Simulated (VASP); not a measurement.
# CdS (I-4m2) in VASP: settings compared

Aim: see how the results for CdS move with the level of theory and the settings. Levels: r2SCAN, PBE. Tasks: dielectric tensor, G0W0 quasiparticle levels.

Program: VASP 6.6.1. These are calculated values, not measurements. Logs are shortened: lines on timing, memory, paths and dates and some standing lists are left out, and cuts for length are marked.

## (1) The cell of the first run

Symmetry: I-4m2, No. 119, tetragonal system. Conventional cell: a = 3.990 Å, b = 3.990 Å, c = 6.211 Å, α = 90.00°, β = 90.00°, γ = 90.00°. Cd (site symmetry -4m2) has 4 S at 2.53 Å within 3.3 Å. Within 3.3 Å of S (site symmetry -4m2) lie 4 Cd at 2.53 Å.

## (2) Dielectric tensor, r2SCAN (epitaxial xy strain -4.0%)

Contents of INCAR:

```
SYSTEM = CdS
PREC = Accurate
ENCUT = 520
EDIFF = 1E-8
ISMEAR = 0
SIGMA = 0.01
LREAL = .False.
LASPH = .True.
NELM = 60
ALGO = Normal
ISIF = 2
LWAVE = .False.
LCHARG = .False.
METAGGA = R2SCAN
LMIXTAU = .True.
LCALCEPS = .True.
```

Contents of KPOINTS:

```
Automatic mesh
0
Gamma
  6 6 6
  0 0 0
```

Contents of POSCAR:

```
CdS
1.0
    0.0000000000      2.8216462493      3.1054065889
    2.8216462493      0.0000000000      3.1054065889
    2.8216462493      2.8216462493      0.0000000000
Cd S
1 1
Direct
    0.0000000000      0.0000000000      0.0000000000
    0.2500000000      0.2500000000      0.2500000000
```

Potentials or basis: VASP PAW PBE potentials, release 64 (Cd, S).

Command:

```
$ cat potpaw_PBE.64/Cd/POTCAR potpaw_PBE.64/S/POTCAR > POTCAR
$ mpirun -np 1 vasp_std > vasp.out
```

OUTCAR:

```text
SYSTEM = CdS
   PREC = Accurate
   ENCUT = 520
   EDIFF = 1E-8
   ISMEAR = 0
   LREAL = .False.
   LASPH = .True.
   NELM = 60
   ISIF = 2
   METAGGA = R2SCAN

 ion  position               nearest neighbor table
   1  0.000  0.000  0.000-   2 2.53   2 2.53   2 2.53   2 2.53
   2  0.250  0.250  0.250-   1 2.53   1 2.53   1 2.53   1 2.53

  LATTYP: Found a body centered tetragonal cell.
 ALAT       =     3.9904103940
 C/A-ratio  =     1.5564346933

  Lattice vectors:

 A1 = (  -2.8216462493,   0.0000000000,   3.1054065889)
 A2 = (   2.8216462493,   0.0000000000,   3.1054065889)
 A3 = (   0.0000000000,   2.8216462493,  -3.1054065889)

Analysis of symmetry for initial positions (statically):
=====================================================================
 Subroutine PRICEL returns:
 Original cell was already a primitive cell.

 Routine SETGRP: Setting up the symmetry group for a
 body centered tetragonal supercell.

 Subroutine GETGRP returns: Found  8 space group operations
 (whereof  8 operations were pure point group operations)
 out of a pool of 16 trial point group operations.

The static configuration has the point symmetry D_2d.

Analysis of symmetry for dynamics (positions and initial velocities):
=====================================================================
 Subroutine PRICEL returns:
 Original cell was already a primitive cell.

 Routine SETGRP: Setting up the symmetry group for a
 body centered tetragonal supercell.

 Subroutine GETGRP returns: Found  8 space group operations
 (whereof  8 operations were pure point group operations)
 out of a pool of 16 trial point group operations.

The dynamic configuration has the point symmetry D_2d.

 Subroutine INISYM returns: Found  8 space group operations
 (whereof  8 operations are pure point group operations),
 and found     1 'primitive' translations

----------------------------------------------------------------------------------------

                                     Primitive cell

  volume of cell :      49.4486

  direct lattice vectors                    reciprocal lattice vectors
     0.000000000  2.821646249  3.105406589    -0.177201518  0.177201518  0.161009512
     2.821646249  0.000000000  3.105406589     0.177201518 -0.177201518  0.161009512
     2.821646249  2.821646249  0.000000000     0.177201518  0.177201518 -0.161009512

  length of vectors
     4.195859583  4.195859583  3.990410394     0.297867117  0.297867117  0.297867117

  position of ions in fractional coordinates (direct lattice)
     0.000000000  0.000000000  0.000000000
     0.250000000  0.250000000  0.250000000

  ion indices of the primitive-cell ions
   primitive index   ion index
                 1           1
                 2           2

----------------------------------------------------------------------------------------

 KPOINTS: Automatic mesh

Automatic generation of k-mesh.
 Grid dimensions read from file:
 generate k-points for:    6    6    6

 Generating k-lattice:

  Cartesian coordinates                     Fractional coordinates (reciprocal lattice)
    -0.029533586  0.029533586  0.026834919     0.166666667  0.000000000  0.000000000
     0.029533586 -0.029533586  0.026834919     0.000000000  0.166666667  0.000000000
     0.029533586  0.029533586 -0.026834919    -0.000000000 -0.000000000  0.166666667

  Length of vectors
     0.049644519  0.049644519  0.049644519

  Shift w.r.t. Gamma in fractional coordinates (k-lattice)
     0.000000000  0.000000000  0.000000000

 Subroutine IBZKPT returns following result:
 ===========================================

 Found     30 irreducible k-points:

 Following reciprocal coordinates:
            Coordinates               Weight
  0.000000  0.000000  0.000000      1.000000
  0.166667 -0.000000  0.000000      8.000000
  0.333333  0.000000  0.000000      8.000000
  0.500000  0.000000  0.000000      4.000000
  0.166667  0.166667  0.000000      2.000000
  0.333333  0.166667  0.000000      8.000000
[... 32 lines left out ...]
   LNONCOLLINEAR =      F non collinear calculations
   LSORBIT =      F    spin-orbit coupling
   LASPH  =      T    aspherical Exc in radial PAW
   ENCUT  =  520.0 eV  38.22 Ry    6.18 a.u.   7.80  7.80  7.42*2*pi/ulx,y,z
   NELM   =     60;   NELMIN=  2; NELMDL= -5     # of ELM steps
   EDIFF  = 0.1E-07   stopping-criterion for ELM
   LREAL  =      F    real-space projection
   EDIFFG = 0.1E-06   stopping-criterion for IOM
   NSW    =      0    number of steps for IOM
   IBRION =     -1    ionic relax: 0-MD 1-quasi-New 2-CG
   NFREE  =      0    steps in history (QN), initial steepest desc. (CG)
   ISIF   =      2    stress and relaxation
   ISYM   =      2    0-nonsym 1-usesym 2-fastsym
   POTIM  = 0.5000    time-step for ionic-motion
   TEBEG  =    0.0;   TEEND  =   0.0 temperature during run
   PSTRESS=    0.0 pullay stress
   NELECT =      18.0000    total number of electrons
   NUPDOWN=      -1.0000    fix difference up-down
   EMIN   =  10.00;   EMAX   =-10.00  energy-range for DOS
   EFERMI =   0.00;   METHOD = LEGACY
   ISMEAR =     0;   SIGMA  =   0.01  broadening in eV -4-tet -1-fermi 0-gaus
   EFERMI_NEDOS =   21; number of points for ismear=-14 and -15
   IALGO  =     38    algorithm
   IMIX   =      4    mixing-type and parameters
     AMIX     =   0.40;   BMIX     =  1.00
     AMIX_MAG =   1.60;   BMIX_MAG =  1.00
  volume/ion in A,a.u.               =      24.72       166.85
  Fermi-wavevector in a.u.,A,eV,Ry     =   1.168910  2.208920 18.590333  1.366351
  Thomas-Fermi vector in A             =   2.305390
   LORBIT       =      0    0 simple, 1 ext, 2 COOP (PROOUT), +10 PAW based schemes
   METAGGA = R2SCAN    functional components
   LHFCALC =     F    Hartree Fock is set to
   AEXX    =    0.0000 exact exchange contribution
   IVDW    =     0    specifies the selected vdW correction
   LEPSILON=     F    determine dielectric tensor
   LRPA    =     F    only Hartree local field effects (RPA)
   LRPA       =     F
 non-spin polarized calculation
 Gauss-broadening in eV      SIGMA  =   0.01
  energy-cutoff  :      520.00
  volume of cell :       49.45
 maximum number of plane-waves:      1356
   NGX = 15   NGY = 15   NGZ = 15

 number of electron      18.0000001 magnetization

 Free energy of the ion-electron system (eV)
  ---------------------------------------------------
  ext. energy  EPLUGINS =         0.00000000
  ---------------------------------------------------
  free energy    TOTEN  =       -29.65609950 eV

  energy without entropy =      -29.65609950  energy(sigma->0) =      -29.65609950

 E-fermi :   1.2236     XC(G=0):  -9.7561

 val. band max:        1.1813948360   @ k =   0.0000   0.0000   0.0000
 cond. band min:   10000.0000000000   @ k =   0.0000   0.0000   0.0000
 fundamental gap:   9998.8186051640
 Fermi energy:         1.2235805453

 k-point     1 :       0.0000    0.0000    0.0000
  band No.  band energies     occupation
      1     -11.7988      2.00000
      2      -6.9396      2.00000
      3      -6.8709      2.00000
      4      -6.8698      2.00000
      5      -6.4057      2.00000
      6      -6.3741      2.00000
      7       0.8306      2.00000
      8       1.1808      2.00000
      9       1.1814      2.00000
     10   10000.0000      0.00000
     11   10000.0000      0.00000
     12   10000.0000      0.00000
     13   10000.0000      0.00000
[... 354 lines left out ...]
  band No.  band energies     occupation
      1     -11.2418      2.00000
      2      -6.6939      2.00000
      3      -6.6048      2.00000
      4      -6.5222      2.00000
      5      -6.3249      2.00000
      6      -5.9047      2.00000
      7      -2.5976      2.00000
      8      -1.1213      2.00000
      9      -0.6708      2.00000
     10   10000.0000      0.00000
     11   10000.0000      0.00000
     12   10000.0000      0.00000
     13   10000.0000      0.00000

 [... further k-points ...]

------------------------ aborting loop because EDIFF is reached ----------------------------------------

            Ionic dipole moment: p[ion]=(     8.46494     8.46494     9.31622 ) |e| Angst

 Total electronic dipole moment: p[elc]=(     0.00582     0.00582     0.01908 ) |e| Angst

 MACROSCOPIC STATIC DIELECTRIC TENSOR (including local field effects)
 ------------------------------------------------------
           5.328612     0.000000     0.000000
           0.000000     5.328612     0.000000
           0.000000     0.000000     5.641357
 ------------------------------------------------------

 PIEZOELECTRIC TENSOR (including local field effects) (e Angst)
          XX          YY          ZZ          XY          YZ          ZX
  --------------------------------------------------------------------------------
  x     0.00000     0.00000     0.00000     0.00000    -1.92492     0.00000
  y     0.00000     0.00000     0.00000    -0.00000     0.00000    -1.92492
  z     0.00000     0.00000     0.00000    -1.67450     0.00000     0.00000

 PIEZOELECTRIC TENSOR (including local field effects) (C/m^2)
          XX          YY          ZZ          XY          YZ          ZX
  --------------------------------------------------------------------------------
  x     0.00000     0.00000     0.00000     0.00000    -0.62369     0.00000
  y     0.00000     0.00000     0.00000    -0.00000     0.00000    -0.62369
  z     0.00000     0.00000     0.00000    -0.54255     0.00000     0.00000

 BORN EFFECTIVE CHARGES (including local field effects) (in |e|, cummulative output)
 ---------------------------------------------------------------------------------
 ion    1
    1     2.10939     0.00000     0.00000
    2     0.00000     2.10939     0.00000
    3     0.00000     0.00000     2.30376
 ion    2
    1    -2.10939     0.00000    -0.00000
    2     0.00000    -2.10939    -0.00000
    3     0.00000     0.00000    -2.30376

  FORCE on cell =-STRESS in cart. coord.  units (eV):
  Direction    XX          YY          ZZ          XY          YZ          ZX
  --------------------------------------------------------------------------------------
  -------------------------------------------------------------------------------------
  Total        0.7544168      0.7544168      0.1145255      0.0000000      0.0000000      0.0000000
  in kB       24.4437791     24.4437791      3.7107288      0.0000000      0.0000000      0.0000000
  external PRESSURE =      17.5327623 kB  Pullay stress =       0.0000000 kB

 VOLUME and BASIS-vectors are now :
 -----------------------------------------------------------------------------
  energy-cutoff  :      520.00
  volume of cell :       49.45
      direct lattice vectors                 reciprocal lattice vectors
     0.000000000  2.821646249  3.105406589    -0.177201518  0.177201518  0.161009512
     2.821646249  0.000000000  3.105406589     0.177201518 -0.177201518  0.161009512
     2.821646249  2.821646249  0.000000000     0.177201518  0.177201518 -0.161009512

 POSITION                                       TOTAL-FORCE (eV/Angst)
 -----------------------------------------------------------------------------------
      0.00000      0.00000      0.00000        -0.000000     -0.000000     -0.000000
      1.41082      1.41082      1.55270         0.000000      0.000000      0.000000
 -----------------------------------------------------------------------------------
    total drift:                               -0.000000     -0.000000     -0.000046

  FREE ENERGIE OF THE ION-ELECTRON SYSTEM (eV)
  ---------------------------------------------------
  free  energy   TOTEN  =       -29.6560994954 eV

  energy  without entropy=      -29.6560994954  energy(sigma->0) =      -29.65609950
```

Wall time 26 min (1 thread of Intel Xeon Platinum 8375C at 2.90GHz (Ice Lake), shared host); peak memory 0.42 GiB.

What came out:

```
Band gap on the k mesh                  : 1.47 eV
Electronic dielectric tensor (diagonal) : 5.33, 5.33, 5.64
Born charges (mean of the diagonal)     : Cd +2.17; S -2.17 e
```

Mean-field levels at points of the mesh, in eV from the valence-band top:
| k point | band 7 | band 8 | band 9 | band 10 | band 11 | band 12 |
| --- | --- | --- | --- | --- | --- | --- |
| (0.00, 0.00, 0.00) | -0.35 | 0.00 | 0.00 | 1.47 | 7.02 | 7.03 |
| (0.50, 0.00, 0.00) | -4.56 | -1.08 | -0.66 | 3.27 | 7.12 | 7.80 |
| (0.50, 0.50, 0.00) | -4.47 | -1.75 | -1.75 | 4.03 | 5.21 | 9.02 |
| (0.50, 0.00, 0.50) | -3.87 | -2.23 | -2.05 | 3.62 | 4.39 | 10.01 |

Electronic dielectric tensor:
```
5.33 0.00 0.00
0.00 5.33 0.00
0.00 0.00 5.64
```

Born effective charge tensors (e):
atom 1, Cd
```
2.11 0.00 0.00
0.00 2.11 0.00
0.00 0.00 2.30
```
atom 2, S
```
-2.11  0.00  0.00
 0.00 -2.11  0.00
 0.00  0.00 -2.30
```

Dipole moments of the cell (e·Å, modulo the quantum; the electronic one includes what the last applied field induces): ionic 8.465, 8.465, 9.316; electronic 0.006, 0.006, 0.019

Caveat: the cell differs from its parent crystal (epitaxial xy strain -4.0%); the structure was generated, so it needn't be the stable form of CdS; the PAW data sets were made with another functional, which shifts forces and pressure a little.

(Part 1 of 3 ends here.)

Where the log of VASP gives a gap of about 10000 eV, its empty bands hold a placeholder energy. The results here don't use that gap.

Follow-up:

There is a warning in the output of the VASP run above:

```
One or more components of EFIELD_PEAD are too large for comfort. In
all probability, you are too near to the onset of Zener tunneling.
Possible SOLUTIONS:
) Choose a smaller electric field.
) Use a less dense grid of k-points.
```

The finite field is too strong for this gap and k mesh. Near the onset of Zener tunnelling the polarised state is no longer stable, and the response needn't be linear. A weaker field also needs a tight EDIFF, as the signal shrinks with it.

So the calculation was run again with this line in the INCAR, all else as before:

```
EFIELD_PEAD = 0.002 0.002 0.002
```

The warning no longer appears.

|  | first run | second run |
| --- | --- | --- |
| electronic dielectric constant, mean of the diagonal | 5.43 | 5.42 |
| largest Born charge in size, mean of the diagonal (e) | 2.17 | 2.27 |

With the change the largest Born charge rises by 0.10 e. The weaker field's signal is nearer the noise of the electronic convergence, so the difference is a guide to the uncertainty rather than a correction.

Both runs used VASP 6.6.1, the later one in a build with local bug fixes that don't change this comparison. The second took 12 min on one core of an Intel Xeon 6975P-C, on a shared host.
